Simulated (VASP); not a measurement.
The system is MgO (Periclase).

```
CELL_PARAMETERS angstrom
0.00000 2.07960 2.07960
2.07960 0.00000 2.07960
2.07960 2.07960 0.00000
ATOMIC_POSITIONS crystal
Mg 0.00000 0.00000 0.00000
O 0.50000 0.50000 0.50000
```

Base run:

- Program: VASP 6.6.1
- Functional: LDA
- Potentials or basis: VASP PAW LDA potentials, release 64 (Mg, O)
- Cutoff: 520 eV
- k mesh: 8 × 8 × 8
- Occupations: gaussian, width 0.01 eV
- Spin: no spin polarisation

Its results: band gap on the k mesh 5.03 eV, direct; pressure -1.7 GPa.

Question: The run is repeated on the same cell with these changes: potentials or basis from VASP PAW LDA potentials, release 64 (Mg, O) to VASP PAW LDA potentials, release 64 (Mg_sv, O); cutoff from 520 eV to 600 eV; further incar settings from ALGO = Normal; EDIFF = 1e-06; NBANDS = 11 to ALGO = Normal; EDIFF = 1e-06; NBANDS = 15; valence electrons from 8 to 16. What comes out?

Answer: Band gap on the k mesh 5.06 eV, direct; pressure 0.4 GPa.

Caveats: the cutoff is under 1.25 times the usual one of these potentials, so pressure, stress and relaxed cells hold a basis-set (Pulay) error (some runs).


Follow-up:

A setting needs another look in one of the VASP runs behind these results (MgO, LDA, 8×8×8 mesh, Mg_sv). ENCUT = 600 eV leaves little margin over the default cutoff (ENMAX) of the Mg_sv potential. An incomplete basis shows most in the stress, where it acts as a false pressure (Pulay stress), and so also in a relaxed cell. The usual choice for stresses is about 1.3 times the largest ENMAX.

The run was repeated with this line in the INCAR, all else as before:

```
ENCUT = 650
```

|  | first run | second run |
| --- | --- | --- |
| pressure (GPa) | 0.39 | 0.00 |
| gap on the k mesh (eV) | 5.06 | 5.06 |

With the change the pressure falls by 0.39 GPa. As far as this setting goes, the second run's values are the better ones. The other settings and the input cell are as before, and weren't tested.

Both runs used VASP 6.6.1, the later one in a build with local bug fixes that don't change this comparison. The second took 3.4 s on one core of an Intel Xeon 6975P-C, on a shared host.

Command line of the runs: `mpirun -np 1 vasp_std > vasp.out`
